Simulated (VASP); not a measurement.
# Tm: magnetic orders

Is Tm a ferromagnet or an antiferromagnet at this level? The start is a cell from a database of measured crystal structures.

Program: VASP 6.6.1. Level of theory: PBE, spin-polarised, from parallel moments; plane waves and PAW (Tm), in the first sound run; inputs show where later runs differ. Results are calculated unless marked as measured.

Most raw output is cut from this account.

**1. The structure**

The structure is hexagonal, space group P6_3/mmc (No. 194). Conventional cell: a = 3.538 Å, b = 3.538 Å, c = 5.555 Å, α = 90.00°, β = 90.00°, γ = 120.00°. Tm has 12 Tm at 3.45 to 3.54 Å nearest.

Coordinates:

```cif
data_structure
_symmetry_space_group_name_H-M 'P6_3/mmc'
_symmetry_Int_Tables_number 194
_cell_length_a 3.5375
_cell_length_b 3.5375
_cell_length_c 5.5546
_cell_angle_alpha 90.000
_cell_angle_beta 90.000
_cell_angle_gamma 120.000
_cell_volume 60.20
loop_
_atom_site_label
_atom_site_type_symbol
_atom_site_symmetry_multiplicity
_atom_site_Wyckoff_symbol
_atom_site_fract_x
_atom_site_fract_y
_atom_site_fract_z
_atom_site_occupancy
Tm1 Tm 2 c 0.66667 0.33333 0.75000 1
```

**2. Magnetic order, start order fm, signs ++++**

Each run starts from other signs of the moments at the same geometry and cutoff; gentle mixing helps it keep them. Any wave vector in a name is a fraction of the reciprocal vectors of the first cell as typed.

Input file INCAR:

```
SYSTEM = Tm
PREC = Accurate
ENCUT = 420
EDIFF = 1E-06
NELM = 150
ISMEAR = 1
SIGMA = 0.1
LREAL = .FALSE.
ALGO = Normal
GGA = PE
NBANDS = 64
ISPIN = 2
MAGMOM = 2 2 2 2
LASPH = .TRUE.
LMAXMIX = 6
AMIX = 0.2
BMIX = 1E-04
AMIX_MAG = 0.8
BMIX_MAG = 1E-04
LORBIT = 11
LWAVE = .FALSE.
LCHARG = .TRUE.
```

Input file POSCAR:

```
Tm
1.0
    7.0750000000      0.0000000000      0.0000000000
   -1.7687500000      3.0635648659      0.0000000000
    0.0000000000      0.0000000000      5.5546000000
Tm
4
Direct
    0.3333333334      0.3333333333      0.7500000000
    0.8333333334      0.3333333333      0.7500000000
    0.1666666666      0.6666666667      0.2500000000
    0.6666666667      0.6666666667      0.2500000000
```

Input file KPOINTS:

```
Automatic mesh
0
Gamma
6 6 3
0 0 0
```

PAW data sets: Tm (PBE family, release 64).

The run is started by

```bash
$ mpirun -np 1 vasp_std
```

It took 7.1 min on 1 MPI rank of Intel Xeon 6975P-C (Granite Rapids), shared host; peak memory 0.41 GiB.

The magnetic state follows from one typed start and may not be the lowest. The k-mesh is coarse for a metal.

Numbers from this step:

| Quantity | Value |
| --- | --- |
| electronic cycles | 35 |
| electrons | 92 |
| free energy (TOTEN) | -15.91 eV |
| energy at zero smearing | -15.92 eV |
| Fermi energy | 2.235 eV |
| moment of the cell, from the last line of the log | 4.438 μB |
| metallic | yes |

Spin moment in the PAW sphere by atom:

| atom | spin moment in the PAW sphere (μB) |
| --- | --- |
| Tm1 | 1.23 |
| Tm2 | 1.23 |
| Tm3 | 1.23 |
| Tm4 | 1.23 |

Spin density in the ac plane at fractional y = 0.333, with atoms of Tm within 0.2 Å of it.

Values in e/Å³, 8 rows by 16 columns, each cell a mean:
```
0.0 0.0 0.0 0.0 0.0 0.2 0.0 0.0 0.0 0.0 0.0 0.0 0.0 0.2 0.0 0.0
0.0 0.0 0.0 0.0 0.7 1.5 0.8 0.0 0.0 0.0 0.0 0.0 0.7 1.5 0.8 0.0
0.0 0.0 0.0 0.0 0.4 1.1 0.5 0.0 0.0 0.0 0.0 0.0 0.4 1.1 0.5 0.0
0.0 0.0 0.0 0.0 0.0 0.0 0.0 0.0 0.0 0.0 0.0 0.0 0.0 0.0 0.0 0.0
0.0 0.0 0.0 0.0 0.0 0.0 0.0 0.0 0.0 0.0 0.0 0.0 0.0 0.0 0.0 0.0
0.0 0.0 0.0 0.0 0.0 0.0 0.0 0.0 0.0 0.0 0.0 0.0 0.0 0.0 0.0 0.0
0.0 0.0 0.0 0.0 0.0 0.0 0.0 0.0 0.0 0.0 0.0 0.0 0.0 0.0 0.0 0.0
0.0 0.0 0.0 0.0 0.0 0.0 0.0 0.0 0.0 0.0 0.0 0.0 0.0 0.0 0.0 0.0
```
Columns run along a (7.1 Å), rows up along c (5.6 Å). Atoms in or near the plane, at fractional coordinates: Tm at (0.33, 0.75), Tm at (0.83, 0.75).

Valence density in the ac plane at fractional y = 0.333, with atoms of Tm within 0.2 Å of it. It is the smooth field of the valence electrons, not physical close to the nuclei.

Ten steps, logarithmic in the rise over the least value, from '0' (0 e/Å³) to '9' (19 e/Å³), each cell a mean:
```
00000121100000012110
00001466410000146641
00013799730001379973
00014899840001489984
00013799730001379973
00001466410000146641
00000111100000011110
00000000000000000000
00000000000000000000
01100000000110000000
12210000001221000000
12210000001221000000
01100000000110000000
00000000000000000000
00000000000000000000
```
Columns run along a (7.1 Å), rows up along c (5.6 Å). Atoms in or near the plane, at fractional coordinates: Tm at (0.33, 0.75), Tm at (0.83, 0.75).

The largest moment at the end is 1.23 μB, and the cell's total moment is 4.44 μB.

**3. Magnetic order, start order AFM 1, signs ++--**

This step: PBE, spin-polarised, from moments of both signs; plane waves and PAW (Tm) (VASP 6.6.1).

INCAR, as its differences from that of step 2:

```diff
@@ -12,3 +12,3 @@
 ISPIN = 2
-MAGMOM = 2 2 2 2
+MAGMOM = 2 2 -2 -2
 LASPH = .TRUE.
```

POSCAR is that of step 2.

KPOINTS is that of step 2.

The run is started by

```bash
$ mpirun -np 1 vasp_std
```

Elapsed: 8.3 min, on 1 MPI rank; peak memory 0.42 GiB.

This step gave:

| Quantity | Value |
| --- | --- |
| electronic cycles | 42 |
| free energy (TOTEN) | -15.89 eV |
| energy at zero smearing | -15.89 eV |
| Fermi energy | 2.254 eV |

Spin moment in the PAW sphere by atom:

| atom | spin moment in the PAW sphere (μB) |
| --- | --- |
| Tm1 | 1.30 |
| Tm2 | 1.30 |
| Tm3 | -1.30 |
| Tm4 | -1.30 |

Spin density in the ac plane at fractional y = 0.333, with atoms of Tm within 0.2 Å of it.

Values in e/Å³, 8 rows by 16 columns, each cell a mean:
```
0.0 0.0 0.0 0.0 0.0 0.1 0.0 0.0 0.0 0.0 0.0 0.0 0.0 0.1 0.0 0.0
0.0 0.0 0.0 0.0 0.6 1.4 0.8 0.1 0.0 0.0 0.0 0.0 0.6 1.4 0.8 0.1
0.0 0.0 0.0 0.0 0.4 0.9 0.5 0.0 0.0 0.0 0.0 0.0 0.4 0.9 0.5 0.0
0.0 0.0 0.0 0.0 0.0 0.0 0.0 0.0 0.0 0.0 0.0 0.0 0.0 0.0 0.0 0.0
0.0 0.0 0.0 0.0 0.0 0.0 0.0 0.0 0.0 0.0 0.0 0.0 0.0 0.0 0.0 0.0
0.0 0.0 0.0 0.0 0.0 0.0 0.0 0.0 0.0 0.0 0.0 0.0 0.0 0.0 0.0 0.0
0.0 0.0 0.0 0.0 0.0 0.0 0.0 0.0 0.0 0.0 0.0 0.0 0.0 0.0 0.0 0.0
0.0 0.0 0.0 0.0 0.0 0.0 0.0 0.0 0.0 0.0 0.0 0.0 0.0 0.0 0.0 0.0
```
Columns run along a (7.1 Å), rows up along c (5.6 Å). Atoms in or near the plane, at fractional coordinates: Tm at (0.33, 0.75), Tm at (0.83, 0.75).

Valence density in the ac plane at fractional y = 0.333, with atoms of Tm within 0.2 Å of it. It is the smooth field of the valence electrons, not physical close to the nuclei.

Values in e/Å³, 8 rows by 16 columns, each cell a mean:
```
 0  0  0  0  1  2  1  0  0  0  0  0  1  2  1  0
 0  0  0  1  9 16 10  2  0  0  0  1  9 16 10  2
 0  0  0  1  6 12  7  1  0  0  0  1  6 12  7  1
 0  0  0  0  0  1  0  0  0  0  0  0  0  1  0  0
 0  0  0  0  0  0  0  0  0  0  0  0  0  0  0  0
 0  0  0  0  0  0  0  0  0  0  0  0  0  0  0  0
 0  0  0  0  0  0  0  0  0  0  0  0  0  0  0  0
 0  0  0  0  0  0  0  0  0  0  0  0  0  0  0  0
```
Columns run along a (7.1 Å), rows up along c (5.6 Å). Atoms in or near the plane, at fractional coordinates: Tm at (0.33, 0.75), Tm at (0.83, 0.75).

The largest moment at the end is 1.30 μB, and the cell's total moment is 0.00 μB.

**4. Magnetic order, start order AFM 2, signs +-+-**

INCAR, as its differences from that of step 3:

```diff
@@ -12,3 +12,3 @@
 ISPIN = 2
-MAGMOM = 2 2 -2 -2
+MAGMOM = 2 -2 2 -2
 LASPH = .TRUE.
@@ -21,2 +21,2 @@
 LWAVE = .FALSE.
-LCHARG = .TRUE.
+LCHARG = .FALSE.
```

POSCAR is that of step 3.

KPOINTS is that of step 3.

The run is started by

```bash
$ mpirun -np 1 vasp_std
```

The job ended after 9.8 min (1 MPI rank; peak memory 0.41 GiB).

Spin moment in the PAW sphere by atom:

| atom | spin moment in the PAW sphere (μB) |
| --- | --- |
| Tm1 | 1.30 |
| Tm2 | -1.30 |
| Tm3 | 1.30 |
| Tm4 | -1.30 |

The largest moment at the end is 1.30 μB, and the cell's total moment is 0.00 μB.

**5. Magnetic order, start order AFM 3, signs +--+**

INCAR, as its differences from that of step 4:

```diff
@@ -12,3 +12,3 @@
 ISPIN = 2
-MAGMOM = 2 -2 2 -2
+MAGMOM = 2 -2 -2 2
 LASPH = .TRUE.
```

POSCAR is that of step 4.

KPOINTS is that of step 4.

The run is started by

```bash
$ mpirun -np 1 vasp_std
```

Elapsed: 7.8 min, on 1 MPI rank; peak memory 0.42 GiB.

The largest moment at the end is 1.31 μB, and the cell's total moment is 0.00 μB.

**6. Magnetic order, start order ferri 4, signs +++-**

INCAR, as its differences from that of step 5:

```diff
@@ -12,3 +12,3 @@
 ISPIN = 2
-MAGMOM = 2 -2 -2 2
+MAGMOM = 2 2 2 -2
 LASPH = .TRUE.
```

POSCAR is that of step 5.

KPOINTS is that of step 5.

The run is started by

```bash
$ mpirun -np 1 vasp_std
```

The job ended after 20 min (1 MPI rank; peak memory 0.42 GiB).

The run was stopped at its time limit, and its numbers are not used.

**7. No spin polarisation**

This step: PBE, no spin polarisation; plane waves and PAW (Tm) (VASP 6.6.1).

A run without spin shows what magnetism as such gains.

Input file INCAR:

```
SYSTEM = Tm
PREC = Accurate
ENCUT = 420
EDIFF = 1E-06
NELM = 150
ISMEAR = 1
SIGMA = 0.1
LREAL = .FALSE.
ALGO = Normal
GGA = PE
NBANDS = 57
LASPH = .TRUE.
LORBIT = 11
LWAVE = .FALSE.
LCHARG = .FALSE.
AMIX = 0.2
BMIX = 1E-04
AMIX_MAG = 0.8
BMIX_MAG = 1E-04
```

POSCAR is that of step 6.

KPOINTS is that of step 6.

The run is started by

```bash
$ mpirun -np 1 vasp_std
```

Run time: 14 min. Hardware: 1 MPI rank; peak memory 0.27 GiB.

The electronic loop did not meet EDIFF within NELM cycles, so this run is left out of the comparison.

**8. Summary**

This step: collinear magnetic orders, PBE; plane waves and PAW (VASP 6.6.1).

This step runs nothing: it gathers the runs above.

This step gave:

```
mean moment in the lowest run : 1.231 μB
nearest-neighbour exchange    : 0.5728 meV
```

Orders, by row:

| order | signs | energy above the lowest (meV/magnetic atom) | total moment (μB) | mean moment on carriers (μB) | gap on the mesh (eV) | signs at the end, of the atoms given a moment |
| --- | --- | --- | --- | --- | --- | --- |
| fm | ++++ | 0 | 4.438 | 1.231 | 0 | ++++ |
| afm 1 | ++-- | 6.14 | 0 | 1.305 | 0 | ++-- |
| afm 2 | +-+- | 6.83 | 0 | 1.298 | 0 | +-+- |
| afm 3 | +--+ | 5.27 | 0 | 1.308 | 0 | +--+ |

E = E0 - sum over pairs, each once, of J e_i.e_j with unit vectors; J > 0 favours parallel moments; fitted to the orders that kept their signs. Exchange, by row:

| pair | distance in the start cell (Å) | J (meV) |
| --- | --- | --- |
| Tm-Tm | 3.45 | 0.573 |
| Tm-Tm | 3.54 | 0.744 |
| Tm-Tm | 4.94 | 0.451 |

**9. What came out**

| Quantity | Value |
| --- | --- |
| mean moment in the lowest run | 1.23 μB |
| nearest-neighbour exchange | 0.573 meV |

The lowest run started as fm and holds 1.23 μB on average over the atoms that were given a moment; the next state, from afm 3, lies 5.3 meV a magnetic atom higher. It ends with the signs ++++ and a net moment of 4.44 μB a cell: all moments parallel. The cell was not relaxed for each state; their pressures run from 2.1 to 2.9 GPa, which can move the order. The fit has as many unknowns as energies, so it is exact by construction and farther shells are lumped into these constants. On this k mesh the moments and energy differences of a metal are not converged, and no denser mesh was tried, so the order found is tentative. Only these collinear orders were tried, and their comparison leaves spin-orbit coupling out.

**Mending the failed run**

The single point in step 7 didn't reach self-consistency in the 150 steps that NELM allowed. Late in its longest cycle it stood at:

```text
DAV: 148    -0.155475191594E+02   -0.29977E+00   -0.86069E+00  5041   0.386E+01    0.347E+00
DAV: 149    -0.152058710267E+02    0.34165E+00   -0.63561E-01  4871   0.301E+01    0.376E+00
DAV: 150    -0.155306357943E+02   -0.32476E+00   -0.85084E+00  5104   0.381E+01
```

VASP says so:

```text
 -----------------------------------------------------------------------------
|                                                                             |
|           W    W    AA    RRRRR   N    N  II  N    N   GGGG   !!!           |
|           W    W   A  A   R    R  NN   N  II  NN   N  G    G  !!!           |
|           W    W  A    A  R    R  N N  N  II  N N  N  G       !!!           |
|           W WW W  AAAAAA  RRRRR   N  N N  II  N  N N  G  GGG   !            |
|           WW  WW  A    A  R   R   N   NN  II  N   NN  G    G                |
|           W    W  A    A  R    R  N    N  II  N    N   GGGG   !!!           |
|                                                                             |
|     The electronic self-consistency was not achieved in the given           |
|     number of steps (NELM). The forces and other quantities evaluated       |
|     might not be reliable so examine the results carefully. If you find     |
|     spurious results, we suggest increasing NELM, if you were close to      |
|     convergence or switching to a different ALGO or adjusting the           |
|     density mixing parameters otherwise.                                    |
|                                                                             |
 -----------------------------------------------------------------------------
```

The first run and the new tries:

| run | outcome | wall time |
| --- | --- | --- |
| first run | not converged after 150 cycles | 14 min |
| the same settings | not converged after 150 cycles | 7 min |
| more electronic steps | not converged after 400 cycles | 18 min |
| gentler mixing of the density and more electronic steps | not converged after 400 cycles | 18 min |
| direct minimisation of the orbitals in place of density mixing and more electronic steps | converged after 74 cycles | 3.7 min |

The first run was on 1 MPI rank of Intel Xeon 6975P-C (Granite Rapids), shared host. The new runs used another build of VASP 6.6.1, on 4 MPI ranks of AMD EPYC (Zen 3) in a virtual machine, shared host. The input that worked differs from the first in these lines:

```diff
-NELM = 150
+NELM = 400
-ALGO = Normal
+ALGO = All
+KPAR = 4
+ISEARCH = 1
```

KPAR shares the k points among the ranks. Started by `mpirun -np 4 vasp_std`, it ends with:

```text
SDA:  74    -0.146089429331E+02   -0.42229E-06    0.74270E-05  1824   0.149E-04   0.175E-04
 gam= 0.000 g(H,U,f)=  0.681E-05 0.725E-05 0.864E-06 ort(H,U,f) = 0.101E-04 0.655E-05 0.787E-06
 gam= 0.000 trial= 0.310  step=  0.1081 mean=  0.3096
 final diagonalization occupied
   1 F= -.14608943E+02 E0= -.14617585E+02  d E =0.259274E-01
```

Among its results: energy -14.6176 eV; no gap; pressure 2.05 GPa.

[Lines on the potential files, build, host, timing and source positions are cut from VASP's logs without a mark.]

[Logs are printed without paths, hosts, clocks, repeated set-up lines and the standing remarks that a program may print on its own settings, such as how far it seeks lower states.]

[Hosts, paths, dates, database ids (printed as entryN), source tags and the programs' standing remarks are cut or masked in the printed files.]

[Runs that stopped without an error message from VASP are left out.]

[In band tables of VASP the shares of atoms and orbitals are scaled to a sum of 1 inside the atoms' spheres.]
